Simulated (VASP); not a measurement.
# HfTi9 in VASP: further runs

HfTi9 is run at these levels: PBE; tasks: single point.

Program: VASP 6.6.1. These are calculated values, not measurements. Logs are shortened: lines on timing, memory, paths and dates and some standing lists are left out, and cuts for length are marked.

## (1) The cell of the first run

The cell holds an amorphous packing of atoms, 20 atoms: a = 7.226 Å, b = 7.213 Å, c = 7.415 Å, α = 90.43°, β = 86.38°, γ = 84.09°.

## (2) Single point, PBE

Input file INCAR:

```
  PREC = Accurate
  ENCUT = 520
  EDIFF = 1E-6
  ISMEAR = -1
  SIGMA = 0.2499
  LREAL = Auto
  LASPH = T
  NELM = 80
  ALGO = Normal
  ISIF = 2
  LWAVE = F
  LCHARG = T
  GGA = PE
  LELF = T
  LVHAR = T
  ISYM = 0
  NBANDS = 134
```

Input file KPOINTS:

```
Automatic mesh
0
Gamma
  1 1 1
  0.25 0.25 0.25
```

Input file POSCAR:

```
HfTi9
1.0
    7.2123050000      0.3730170000      0.2320640000
    0.3730170000      7.2034180000     -0.0335060000
    0.2320640000     -0.0335060000      7.4116840000
Ti Hf
18 2
Direct
    0.5470553962      0.4258339312      0.5984828992
    0.7941382333      0.7098738454      0.6734643757
    0.1038097971      0.6957439273      0.0755729844
    0.7545840618      0.3729167008      0.9009597753
   -0.0158292178      0.9379757784      0.3410147017
    0.9716414035      0.0541422840      0.9677151779
    0.5712444055      0.0425027987      0.7640213529
    0.5237176369      0.8218555705      0.4180681587
    0.4619672089      0.5058614231      0.1459411160
    0.0177497578      0.3036407443      0.2162945300
    0.2263396089      0.3211646543      0.7710193349
    0.6713338452      0.8086983634      0.0591919232
    0.1460376384      0.9317959904      0.6684632909
    0.8557413238      0.5885238289      0.2700771275
    0.4553567675      0.6920706515      0.8216439889
    0.6542367598      0.1374248664      0.2095203679
    0.1901719524      0.6044884355      0.5170789696
    0.8923125577      0.2406039803      0.6070493636
    0.3047636770      0.9421442023      0.0723016261
    0.2603049215      0.1827330286      0.4539350641
```

Potentials or basis: VASP PAW PBE potentials, release 64 (Ti_sv, Hf_pv).

Launch:

```
$ cat potpaw_PBE.64/Ti_sv/POTCAR potpaw_PBE.64/Hf_pv/POTCAR > POTCAR
$ mpirun -np 1 vasp_std > vasp.out
```

OUTCAR:

```text
PREC = Accurate
   ENCUT = 520
   EDIFF = 1E-6
   ISMEAR = -1
   LREAL = Auto
   LASPH = T
   NELM = 80
   ISIF = 2
   GGA = PE
   ISYM = 0

 ion  position               nearest neighbor table
   1  0.547  0.426  0.598-  15 2.53  18 2.71  11 2.75   4 2.78  17 2.86  20 3.09
   2  0.794  0.710  0.673-  15 2.64   7 2.80   8 2.87
   3  0.104  0.696  0.076-  19 2.41  14 2.42   5 2.66   6 2.80   9 2.88
   4  0.755  0.373  0.901-  18 2.48   6 2.71   1 2.78   9 2.79
   5  0.984  0.938  0.341-   3 2.66  13 2.76  10 2.83  14 2.83  16 2.88   6 2.90  20 2.95  19 2.96

   6  0.972  0.054  0.968-  13 2.58  19 2.63  10 2.63   4 2.71   3 2.80  16 2.83   5 2.90
   7  0.571  0.043  0.764-  15 2.77   2 2.80  12 2.86  19 3.04
   8  0.524  0.822  0.418-  12 2.80   2 2.87  20 3.06  19 3.18
   9  0.462  0.506  0.146-  15 2.76   4 2.79  12 2.84   3 2.88  19 3.30
  10  0.018  0.304  0.216-  14 2.28   6 2.63  20 2.65   5 2.83  19 3.29
  11  0.226  0.321  0.771-  20 2.54   1 2.75  17 2.79  18 2.88
  12  0.671  0.809  0.059-  14 2.57  16 2.60  15 2.62  19 2.72   8 2.80   9 2.84   7 2.86
  13  0.146  0.932  0.668-  20 2.58   6 2.58  17 2.59   5 2.76  18 2.79  19 3.28
  14  0.856  0.589  0.270-  10 2.28   3 2.42  12 2.57   5 2.83
  15  0.455  0.692  0.822-   1 2.53  12 2.62   2 2.64  19 2.68   9 2.76   7 2.77
  16  0.654  0.137  0.210-  12 2.60   6 2.83   5 2.88  19 3.23  20 3.26
  17  0.190  0.604  0.517-  13 2.59  11 2.79   1 2.86  20 3.06
  18  0.892  0.241  0.607-   4 2.48   1 2.71  13 2.79  20 2.81  11 2.88
  19  0.305  0.942  0.072-   3 2.41   6 2.63  15 2.68  12 2.72   5 2.96   7 3.04   8 3.18  16 3.23
                            13 3.28  10 3.29  20 3.29   9 3.30
  20  0.260  0.183  0.454-  11 2.54  13 2.58  10 2.65  18 2.81   5 2.95  17 3.06   8 3.06   1 3.09
                            16 3.26  19 3.29

IMPORTANT INFORMATION: All symmetrisations will be switched off!
NOSYMM: (Re-)initialisation of all symmetry stuff for point group C_1.

----------------------------------------------------------------------------------------

                                     Primitive cell

  volume of cell :     383.6280

  direct lattice vectors                    reciprocal lattice vectors
     7.212305000  0.373017000  0.232064000     0.139166959 -0.007226949 -0.004390067
     0.373017000  7.203418000 -0.033506000    -0.007226949  0.139201202  0.000855567
     0.232064000 -0.033506000  7.411684000    -0.004390067  0.000855567  0.135063427

  length of vectors
     7.225672204  7.213147386  7.415391835     0.139423613  0.139391303  0.135137464

  position of ions in fractional coordinates (direct lattice)
     0.547055396  0.425833931  0.598482899
     0.794138233  0.709873845  0.673464376
     0.103809797  0.695743927  0.075572984
     0.754584062  0.372916701  0.900959775
     0.984170782  0.937975778  0.341014702
     0.971641404  0.054142284  0.967715178
[... 12 lines left out ...]
     0.304763677  0.942144202  0.072301626
     0.260304922  0.182733029  0.453935064

  ion indices of the primitive-cell ions
   primitive index   ion index
                 1           1
                 2           2
                 3           3
                 4           4
                 5           5
                 6           6
[... 12 lines left out ...]
                19          19
                20          20

----------------------------------------------------------------------------------------

 KPOINTS: Automatic mesh

Automatic generation of k-mesh.
 Grid dimensions read from file:
 generate k-points for:    1    1    1

 Generating k-lattice:

  Cartesian coordinates                     Fractional coordinates (reciprocal lattice)
     0.139166959 -0.007226949 -0.004390067     1.000000000  0.000000000 -0.000000000
    -0.007226949  0.139201202  0.000855567     0.000000000  1.000000000  0.000000000
    -0.004390067  0.000855567  0.135063427     0.000000000  0.000000000  1.000000000

  Length of vectors
     0.139423613  0.139391303  0.135137464

  Shift w.r.t. Gamma in fractional coordinates (k-lattice)
     0.250000000  0.250000000  0.250000000

 Subroutine IBZKPT returns following result:
 ===========================================

 Found      1 irreducible k-points:

 Following reciprocal coordinates:
            Coordinates               Weight
  0.250000  0.250000  0.250000      2.000000
   k-points           NKPTS =      1   k-points in BZ     NKDIM =      1   number of bands    NBANDS=    134
   number of dos      NEDOS =    301   number of ions     NIONS =     20
   total plane-waves  NPLWV = 163296
   dimension x,y,z NGX =    54 NGY =   54 NGZ =   56
   dimension x,y,z NGXF=   108 NGYF=  108 NGZF=  112
   ions per type =              18   2
   NGX,Y,Z   is equivalent  to a cutoff of  12.42, 12.45, 12.55 a.u.
   NGXF,Y,Z  is equivalent  to a cutoff of  24.85, 24.89, 25.11 a.u.
 SYSTEM =  unknown system
   PREC   = accura    normal or accurate (medium, high low for compatibility)
   ISTART =      0    job   : 0-new  1-cont  2-samecut
   ICHARG =      2    charge: 1-file 2-atom 10-const
   ISPIN  =      1    spin polarized calculation?
   LNONCOLLINEAR =      F non collinear calculations
   LSORBIT =      F    spin-orbit coupling
   LASPH  =      T    aspherical Exc in radial PAW
   ENCUT  =  520.0 eV  38.22 Ry    6.18 a.u.  13.43 13.41 13.79*2*pi/ulx,y,z
   NELM   =     80;   NELMIN=  2; NELMDL= -5     # of ELM steps
   EDIFF  = 0.1E-05   stopping-criterion for ELM
   LREAL  =      T    real-space projection
   EDIFFG = 0.1E-04   stopping-criterion for IOM
   NSW    =      0    number of steps for IOM
   IBRION =     -1    ionic relax: 0-MD 1-quasi-New 2-CG
   NFREE  =      0    steps in history (QN), initial steepest desc. (CG)
   ISIF   =      2    stress and relaxation
   ISYM   =      0    0-nonsym 1-usesym 2-fastsym
   POTIM  = 0.5000    time-step for ionic-motion
   TEBEG  =    0.0;   TEEND  =   0.0 temperature during run
   PSTRESS=    0.0 pullay stress
   NELECT =     236.0000    total number of electrons
   NUPDOWN=      -1.0000    fix difference up-down
   EMIN   =  10.00;   EMAX   =-10.00  energy-range for DOS
   EFERMI =   0.00;   METHOD = LEGACY
   ISMEAR =    -1;   SIGMA  =   0.25  broadening in eV -4-tet -1-fermi 0-gaus
   EFERMI_NEDOS =   21; number of points for ismear=-14 and -15
   IALGO  =     38    algorithm
   IMIX   =      4    mixing-type and parameters
     AMIX     =   0.40;   BMIX     =  1.00
     AMIX_MAG =   1.60;   BMIX_MAG =  1.00
  volume/ion in A,a.u.               =      19.18       129.44
  Fermi-wavevector in a.u.,A,eV,Ry     =   1.392330  2.631122 26.376009  1.938582
  Thomas-Fermi vector in A             =   2.516083
   LORBIT       =      0    0 simple, 1 ext, 2 COOP (PROOUT), +10 PAW based schemes
   GGA     = PE    functional components
   LHFCALC =     F    Hartree Fock is set to
   AEXX    =    0.0000 exact exchange contribution
   IVDW    =     0    specifies the selected vdW correction
   LEPSILON=     F    determine dielectric tensor
   LRPA    =     F    only Hartree local field effects (RPA)
 non-spin polarized calculation
  energy-cutoff  :      520.00
  volume of cell :      383.63
 maximum number of plane-waves:     10336
 NGX is ok and might be reduce to    54
   NGX = 27   NGY = 27   NGZ = 27

 number of electron     236.0000016 magnetization

 Free energy of the ion-electron system (eV)
  ---------------------------------------------------
  ext. energy  EPLUGINS =         0.00000000
  ---------------------------------------------------
  free energy    TOTEN  =      -155.84459386 eV

  energy without entropy =     -149.25287551  energy(sigma->0) =     -152.54873469

 E-fermi :   6.9319     XC(G=0): -11.0311

 val. band max:        6.8938945216   @ k =   0.2500   0.2500   0.2500
 cond. band min:       6.9428785720   @ k =   0.2500   0.2500   0.2500
 fundamental gap:      0.0489840504
 Fermi energy:         6.9319162289

 k-point     1 :       0.2500    0.2500    0.2500
  band No.  band energies     occupation
      1     -49.9188      2.00000
      2     -49.8824      2.00000
      3     -49.8439      2.00000
      4     -49.8241      2.00000
      5     -49.8088      2.00000
      6     -49.7962      2.00000
[... 122 lines left out ...]
    129       7.5618      0.14885
    130       7.6499      0.10701
 [bands above 130 left out]

------------------------ aborting loop because EDIFF is reached ----------------------------------------

  FORCE on cell =-STRESS in cart. coord.  units (eV):
  Direction    XX          YY          ZZ          XY          YZ          ZX
  --------------------------------------------------------------------------------------
  -------------------------------------------------------------------------------------
  Total        1.7097244      4.9123321      3.6230602     -5.7249103      3.9412986     -2.0530618
  in kB        7.1404641     20.5157811     15.1312877    -23.9094193     16.4603731     -8.5743726
  external PRESSURE =      14.2625110 kB  Pullay stress =       0.0000000 kB

 VOLUME and BASIS-vectors are now :
 -----------------------------------------------------------------------------
  energy-cutoff  :      520.00
  volume of cell :      383.63
      direct lattice vectors                 reciprocal lattice vectors
     7.212305000  0.373017000  0.232064000     0.139166959 -0.007226949 -0.004390067
     0.373017000  7.203418000 -0.033506000    -0.007226949  0.139201202  0.000855567
     0.232064000 -0.033506000  7.411684000    -0.004390067  0.000855567  0.135063427

 POSITION                                       TOTAL-FORCE (eV/Angst)
 -----------------------------------------------------------------------------------
      4.24326      3.25147      4.54845        -0.013270     -0.060684     -1.501343
      6.14865      5.38718      5.15201         1.418132     -0.225680     -0.098485
      1.02577      5.04792      0.56090        -0.712846     -2.520296     -1.777128
      5.79048      2.93756      6.84025         0.051852      0.844834      1.244227
      7.52716      7.11232      2.72446        -0.860721     -0.025834      0.685916
      7.25254      0.72002      7.39607        -1.550213      0.206626     -0.455086
[... 12 lines left out ...]
      2.56626      6.89792      0.57503         1.898160      2.314864      1.439996
      2.05090      1.39819      3.41871         2.110751      0.325229     -1.633407
 -----------------------------------------------------------------------------------
    total drift:                                0.065647     -0.009021     -0.014541

  FREE ENERGIE OF THE ION-ELECTRON SYSTEM (eV)
  ---------------------------------------------------
  free  energy   TOTEN  =      -155.8445938631 eV

  energy  without entropy=     -149.2528755074  energy(sigma->0) =     -152.54873469
```

Wall time 11 min (1 thread of AMD EPYC 7R13, shared host); peak memory 0.38 GiB.

What came out:

| Property | Result |
| --- | --- |
| Free energy | -155.8446 eV |
| Pressure | 1.4 GPa |
| Largest force | 3.322 eV/Å |
| Band gap on the k mesh | 0.05 eV |

Forces on the atoms (eV/Å):
```
Ti  -0.013 -0.061 -1.501
Ti   1.418 -0.226 -0.098
Ti  -0.713 -2.520 -1.777
Ti   0.052  0.845  1.244
Ti  -0.861 -0.026  0.686
Ti  -1.550  0.207 -0.455
Ti   0.158  0.781 -0.410
Ti  -0.310 -0.191  0.558
Ti  -0.324 -0.398  0.522
Ti   0.239 -0.345 -0.856
Ti  -0.459  0.328  3.081
Ti   1.252 -0.095 -0.601
Ti   0.005 -0.813  1.634
Ti  -1.931 -0.128  1.530
Ti  -0.923 -0.487 -1.233
Ti  -0.216  0.878  0.578
Ti  -0.108 -0.611 -1.532
Ti   0.275  0.222 -1.177
Hf   1.898  2.315  1.440
Hf   2.111  0.325 -1.633
```

Levels at points of the mesh, in eV from the valence-band top:
| k point | band 115 | band 116 | band 117 | band 118 | band 119 | band 120 | band 121 | band 122 |
| --- | --- | --- | --- | --- | --- | --- | --- | --- |
| (0.25, 0.25, 0.25) | -0.18 | -0.14 | -0.07 | 0.00 | 0.05 | 0.16 | 0.19 | 0.25 |

Caveat: the k points lie up to 0.88 Å⁻¹ apart; spin-orbit coupling is left out, which moves the levels of the heavy elements.

## (3) Single point, PBE

Input file INCAR:

```
SYSTEM = HfTi9
PREC = Accurate
ENCUT = 520
EDIFF = 1E-6
ISMEAR = -1
SIGMA = 0.2499
LREAL = Auto
LASPH = .True.
NELM = 60
ALGO = Normal
ISIF = 2
LWAVE = .False.
LCHARG = .True.
GGA = PE
LELF = .True.
LVHAR = .True.
NBANDS = 134
ISYM = 0
```

KPOINTS is that of step 2.

Input file POSCAR:

```
HfTi9
1.0
    7.2123050000      0.3730170000      0.2320640000
    0.3730170000      7.2034180000     -0.0335060000
    0.2320640000     -0.0335060000      7.4116840000
Ti Hf
18 2
Direct
    0.5393413412      0.4317072938      0.6172201993
    0.8299010462      0.7193066115      0.6996774189
    0.0976407489      0.6723683053      0.0984484052
    0.7420432988      0.3865830360      0.8613372231
   -0.0733238311      0.9396189639      0.3280344514
    0.9471233216      0.0824914989      0.9471094199
    0.5797284619      0.0391597559      0.7854611693
    0.5099526055      0.8325312911      0.4266363963
    0.4558302411      0.4959528612      0.1105532302
    0.0268911926      0.3218763371      0.2064308612
    0.2129884347      0.3078180797      0.8124098119
    0.7247605390      0.8286106193      0.0901824198
    0.1471212326      0.9476430795      0.6496131226
    0.8029823388      0.5003925309      0.2868628585
    0.4473477363      0.7176569421      0.8132646384
    0.6548945701      0.1624455773      0.2045067555
    0.2036561680      0.5905575076      0.5298392315
    0.9066484661      0.2616232325      0.5745476303
    0.2943942203      0.9645276141      0.0583067440
    0.2621484809      0.1781893831      0.4461723123
```

Potentials or basis: VASP PAW PBE potentials, release 64 (Ti_sv, Hf_pv).

Launch:

```
$ cat potpaw_PBE.64/Ti_sv/POTCAR potpaw_PBE.64/Hf_pv/POTCAR > POTCAR
$ mpirun -np 1 vasp_std > vasp.out
```

Wall time 8.6 min (1 thread of AMD EPYC 7R13, shared host); peak memory 0.38 GiB.

The run converged. Its results:

* Free energy: -155.7250 eV
* Pressure: 0.8 GPa
* Largest force: 3.293 eV/Å
* Band gap on the k mesh: 0.06 eV

Forces on the atoms (eV/Å):
```
Ti  -0.810 -0.321 -1.921
Ti   0.367 -0.073 -0.302
Ti  -0.019 -0.737 -0.840
Ti   0.903  0.493  2.651
Ti   0.829  0.224  1.230
Ti  -0.825 -0.997 -0.038
Ti   0.567  1.272 -0.826
Ti   0.244 -0.570  0.256
Ti  -0.767 -0.204  0.605
Ti   1.958 -1.170 -1.337
Ti   0.253  0.724  0.808
Ti  -1.274 -1.521 -1.384
Ti  -0.058 -1.472  1.577
Ti  -2.061  2.427  0.840
Ti  -0.219 -0.362 -0.657
Ti  -1.187  0.658  0.312
Ti  -0.583 -0.554 -1.150
Ti  -0.226 -0.329 -0.061
Hf   0.716  1.327  1.707
Hf   2.190  1.185 -1.469
```

Stress tensor (GPa, compression positive):
```
 0.73 -3.06 -1.58
-3.06  2.83  0.04
-1.58  0.04 -1.25
```

Levels at points of the mesh, in eV from the valence-band top:
```csv
k point,band 114,band 115,band 116,band 117,band 118,band 119,band 120,band 121,band 122,band 123
"(0.25, 0.25, 0.25)",-0.28,-0.20,-0.11,-0.06,0.00,0.06,0.13,0.15,0.24,0.26
```

Caveat: the k points lie up to 0.88 Å⁻¹ apart; spin-orbit coupling is left out, which moves the levels of the heavy elements.

## (4) Single point, PBE

Input file INCAR:

```
PREC = Accurate ; ENCUT = 520
EDIFF = 1E-7 ; ISMEAR = -1
SIGMA = 0.2499 ; LREAL = Auto
LASPH = True ; NELM = 100
ALGO = Normal ; ISIF = 2
LWAVE = False ; LCHARG = False
GGA = PE ; ISYM = 0
NBANDS = 134
```

KPOINTS is that of step 3.

Input file POSCAR:

```
HfTi9
1.0
    7.2123050000      0.3730170000      0.2320640000
    0.3730170000      7.2034180000     -0.0335060000
    0.2320640000     -0.0335060000      7.4116840000
Ti Hf
18 2
Direct
    0.5268730567      0.3887968663      0.5983391573
    0.8524166533      0.6796407648      0.7075873479
    0.0751566845      0.6020592455      0.1425155790
    0.7114886888      0.4129254537      0.8727995647
   -0.0830241319      0.9461274000      0.3467955267
    0.9187386635      0.0880297579      0.9310058761
    0.5829618615      0.0529130986      0.7958828850
    0.4942125658      0.8354930900      0.4348072701
    0.4096427818      0.4968403581      0.1110099662
    0.0262320221      0.3065023288      0.1652952499
    0.1926189714      0.3380808882      0.8540890045
    0.6932611588      0.7989887398      0.0959549758
    0.1644308788      0.9246351327      0.6672199378
    0.7625766422      0.4613411360      0.2934129558
    0.4207342961      0.6910142004      0.8241859526
    0.6054960042      0.2132415383      0.1865408787
    0.2180735411      0.5461603443      0.4990865275
    0.9086880430      0.2884910998      0.5407111799
    0.2978000343      0.9557897621      0.0508760256
    0.2629271731      0.1626503113      0.4453974063
```

Launch:

```
$ cat potpaw_PBE.64/Ti_sv/POTCAR potpaw_PBE.64/Hf_pv/POTCAR > POTCAR
$ mpirun -np 1 vasp_std > vasp.out
```

Run time: 11 min. Hardware: 1 thread of AMD EPYC 7R13, shared host; peak memory 0.39 GiB.

Results (log left out):

- Free energy: -154.8276 eV
- Pressure: 0.4 GPa
- Largest force: 3.878 eV/Å
- Band gap on the k mesh: 0.06 eV

Forces on the atoms (eV/Å):
```
Ti  -0.227 -0.022 -0.716
Ti   0.202  0.741 -0.559
Ti  -0.283  3.583 -0.699
Ti   1.011 -0.023  1.567
Ti  -0.038  0.112  0.244
Ti  -0.336 -1.140 -0.097
Ti  -0.086 -0.259 -0.768
Ti   0.436 -0.868  0.339
Ti   0.051  0.140  1.089
Ti   1.026 -2.599  0.051
Ti   0.696 -0.164 -1.941
Ti  -0.179  0.077 -0.863
Ti  -0.449 -0.825  0.507
Ti  -1.576  3.434  0.874
Ti   0.349 -0.170 -1.480
Ti  -0.132 -3.289  0.119
Ti  -0.680  0.558 -0.503
Ti   0.237 -0.797  1.797
Hf  -1.048  0.650  1.928
Hf   1.027  0.861 -0.887
```

Stress tensor (GPa, compression positive):
```
 0.23 -1.85 -1.23
-1.85  2.06  0.06
-1.23  0.06 -1.02
```

Levels at points of the mesh, in eV from the valence-band top:
| k point | band 114 | band 115 | band 116 | band 117 | band 118 | band 119 | band 120 | band 121 | band 122 | band 123 |
| --- | --- | --- | --- | --- | --- | --- | --- | --- | --- | --- |
| (0.25, 0.25, 0.25) | -0.25 | -0.19 | -0.16 | -0.05 | 0.00 | 0.06 | 0.11 | 0.17 | 0.21 | 0.28 |

Caveat: the k points lie up to 0.88 Å⁻¹ apart; spin-orbit coupling is left out, which moves the levels of the heavy elements.

(Continued in part 2 of 2.)

A second look at the settings:

The output of some of the VASP runs behind these results holds a warning:

```
Your highest band is occupied at some k-points! Unless you are
performing a calculation for an insulator or semiconductor, without
unoccupied bands, you have included TOO FEW BANDS!! Please increase
the parameter NBANDS in file INCAR to ensure that the highest band
is unoccupied at all k-points. It is always recommended to include
a few unoccupied bands to accelerate the convergence of
molecular-dynamics runs (even for insulators or semiconductors),
since the presence of unoccupied bands improves wavefunction
prediction and helps to suppress 'band-crossings'.
```

With so few bands the highest one wasn't always empty. A run without an empty band can't tell whether further states should be occupied, and if they should, its results are off.

The runs in the next table were repeated with the change shown and all else as before. The warning no longer appears. Rows with the same label are different runs. No other runs are compared here.

| run | change | quantity | first run | second run |
| --- | --- | --- | --- | --- |
| HfTi9, PBE, 1×1×1 mesh, EDIFF 1e-07 | NBANDS 134 → 188 | energy per atom, σ → 0 (eV) | -7.5752 | -7.5717 |
| HfTi9, PBE, 1×1×1 mesh, EDIFF 1e-06, LELF .TRUE., LVHAR .TRUE. | NBANDS 134 → 188 | energy per atom, σ → 0 (eV) | -7.6208 | -7.6176 |
| HfTi9, PBE, 1×1×1 mesh, EDIFF 1e-06, LELF .TRUE., LVHAR .TRUE. | NBANDS 134 → 188 | energy per atom, σ → 0 (eV) | -7.6274 | -7.6243 |

As far as this setting goes, the second runs' values are the better ones. The other settings and the input cells are as before, and weren't tested. What the text above works out from the first values needs another look.

All runs used VASP 6.6.1, the later ones in a build with local bug fixes that don't change this comparison. The second runs took 182 s to 210 s each on one core of an Intel Xeon, on a shared host.
